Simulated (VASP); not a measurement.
Input of a VASP 6.6.1 run:

Contents of INCAR:

```
PREC = Accurate
ENCUT = 520
EDIFF = 1E-8
ISMEAR = -1
SIGMA = 0.15
LREAL = False
LASPH = True
NELM = 100
ALGO = Normal
ISIF = 2
LWAVE = False
LCHARG = False
GGA = PS
IBRION = 8
NSW = 1
```

File KPOINTS:

```
regular mesh
0
Gamma
  8 8 8
```

The input POSCAR:

```
Sr3CO
1.0
    4.8853000000      0.0000000000      0.0000000000
    0.0000000000      4.8853000000      0.0000000000
    0.0000000000      0.0000000000      4.8853000000
C O Sr
1 1 3
Direct
    0.0000000000      0.0000000000      0.0000000000
    0.5000000000      0.5000000000      0.5000000000
    0.5000000000      0.5000000000      0.0000000000
    0.5000000000      0.0000000000      0.5000000000
    0.0000000000      0.5000000000      0.5000000000
```

Potentials or basis: VASP PAW PBE potentials, release 64 (C, O, Sr_sv).

Command:

```console
$ cat potpaw_PBE.64/C/POTCAR potpaw_PBE.64/O/POTCAR potpaw_PBE.64/Sr_sv/POTCAR > POTCAR
$ mpirun -np 1 vasp_std > vasp.out
```

**Question.** Estimate the highest phonon frequency at Γ, LO-TO splitting left out.

**Answer.** 329 cm⁻¹.

**Question.** Estimate the most unstable mode.

**Answer.** 185i cm⁻¹.

Phonon frequencies in cm⁻¹ (negative: imaginary):
| q point | frequencies |
| --- | --- |
| (0.000, 0.000, 0.000) | -185 -185 -185 -33 -33 -33 0 0 0 189 189 189 329 329 329 |

Caveat: the cell wasn't relaxed at this level first, which shifts response properties; some modes are imaginary.

Time and hardware: the PBEsol phonon run behind this took 17 min of wall time on one MPI rank of Intel Xeon 6975P-C (Granite Rapids). The host was shared with other jobs.

Checking the settings:

There is a warning in the output of the VASP run above:

```
Your highest band is occupied at some k-points! Unless you are
performing a calculation for an insulator or semiconductor, without
unoccupied bands, you have included TOO FEW BANDS!! Please increase
the parameter NBANDS in file INCAR to ensure that the highest band
is unoccupied at all k-points. It is always recommended to include
a few unoccupied bands to accelerate the convergence of
molecular-dynamics runs (even for insulators or semiconductors),
since the presence of unoccupied bands improves wavefunction
prediction and helps to suppress 'band-crossings'.
```

With 24 bands the highest one wasn't always empty. A run without an empty band can't tell whether further states should be occupied, and if they should, its results are off.

So the calculation was run again with this line in the INCAR, all else as before:

```
NBANDS = 34
```

The warning no longer appears.

|  | first run | second run |
| --- | --- | --- |
| lowest mode of the calculated cell (cm⁻¹) | -185 | -185 |
| highest mode of the calculated cell (cm⁻¹) | 329 | 329 |

A negative frequency stands for an imaginary one. Here the values hardly move, which could only be known by checking.

Both runs used VASP 6.6.1, the later one in a build with local bug fixes. The second took 34 min on one core of an Intel Xeon Platinum 8375C, on a shared host.
